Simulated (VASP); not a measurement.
Wanted: the native input for a VASP 6.6.1 run.

```yaml
Task: relaxation of cell and atoms
Functional: PBE
Potentials_or_basis: VASP PAW PBE potentials, release 64 (Te)
Cutoff: 600 eV
k_mesh: 6 × 4 × 4
Occupations: gaussian, width 0.2 eV
Spin: no spin polarisation
Dipole_correction: no
Further_INCAR_settings: ALGO = Normal; EDIFF = 1e-06; IBRION = 2; EDIFFG = -0.025; NSW = 80; ISIF = 3
```

The structure of Te lies in POSCAR:

```
Te
1.0
   -2.2932151828      2.2572934841      0.0230553290
    0.0891772837      0.0247196629     -6.3226869279
   -4.5834817257     -4.5116413450      0.0815279011
Te
4
Direct
    0.4814159195      0.7508530159      0.7441083557
    0.5168757072      0.2480117992      0.7547502924
    0.4896111984      0.7562022090      0.2561228179
    0.5120971749      0.2449329759      0.2450185339
```

One way to write it, as run:

INCAR

```
ALGO     = Normal         # electronic algorithm
EDIFF    = 1E-6           # SCF threshold, eV
EDIFFG   = -0.025         # ionic threshold
ENCUT    = 600            # plane-wave cutoff, eV
GGA      = PE             # functional
IBRION   = 2              # ionic algorithm
ISIF     = 3              # what is computed and relaxed
ISMEAR   = 0              # smearing method
LASPH    = T              # aspherical terms in the spheres
LCHARG   = F              # write CHGCAR
LREAL    = F              # projectors in reciprocal space
LWAVE    = F              # write WAVECAR
NELM     = 60             # most SCF steps
NSW      = 80             # ionic steps
PREC     = Accurate       # precision mode
SIGMA    = 0.2            # smearing width, eV
```

KPOINTS

```
k-points
0
Gamma
  6 4 4
```

Potentials or basis: VASP PAW PBE potentials, release 64 (Te).

Launch:

```console
$ cat potpaw_PBE.64/Te/POTCAR > POTCAR
$ mpirun -np 1 vasp_std > vasp.out
```

It gave:

```json
{"Relaxed volume": "33.24 Å³/atom", "Relaxed cell": "a = 3.367 Å, b = 6.180 Å, c = 6.390 Å, α = 89.64°, β = 89.73°, γ = 90.02°", "Space group after relaxing (to 0.1 Å)": "Pmmm (No. 47)", "Energy gained by relaxing": "29.1 meV/atom", "Ionic steps": "16", "Pressure after relaxing": "-0.1 GPa", "Largest force after relaxing": "0.021 eV/Å"}
```

Caveat: the highest band isn't always empty, so the run may have too few bands.

Wall time 7.5 min on 1 thread of Intel(R) Xeon(R) 6975P-C (Granite Rapids), with other jobs on the host, peak memory 0.34 GiB.

Checking the settings:

The output of the VASP run above holds a warning:

```
Your highest band is occupied at some k-points! Unless you are
performing a calculation for an insulator or semiconductor, without
unoccupied bands, you have included TOO FEW BANDS!! Please increase
the parameter NBANDS in file INCAR to ensure that the highest band
is unoccupied at all k-points. It is always recommended to include
a few unoccupied bands to accelerate the convergence of
molecular-dynamics runs (even for insulators or semiconductors),
since the presence of unoccupied bands improves wavefunction
prediction and helps to suppress 'band-crossings'.
```

With 16 bands the highest one wasn't always empty. A run without an empty band can't tell whether further states should be occupied, and if they should, its results are off.

So the calculation was run again with this line in the INCAR, all else as before:

```
NBANDS = 23
```

The warning no longer appears.

|  | first run | second run |
| --- | --- | --- |
| relaxed volume per atom (Å³) | 33.24 | 33.24 |
| relaxed length of the first cell vector (Å) | 3.367 | 3.369 |
| relaxed length of the second cell vector (Å) | 6.180 | 6.179 |
| relaxed length of the third cell vector (Å) | 6.390 | 6.387 |

Here the values hardly move, which could only be known by checking.

Both runs used VASP 6.6.1, the later one in a build with local bug fixes. The second took 12 min on one core of an Intel Xeon 6975P-C, on a shared host.
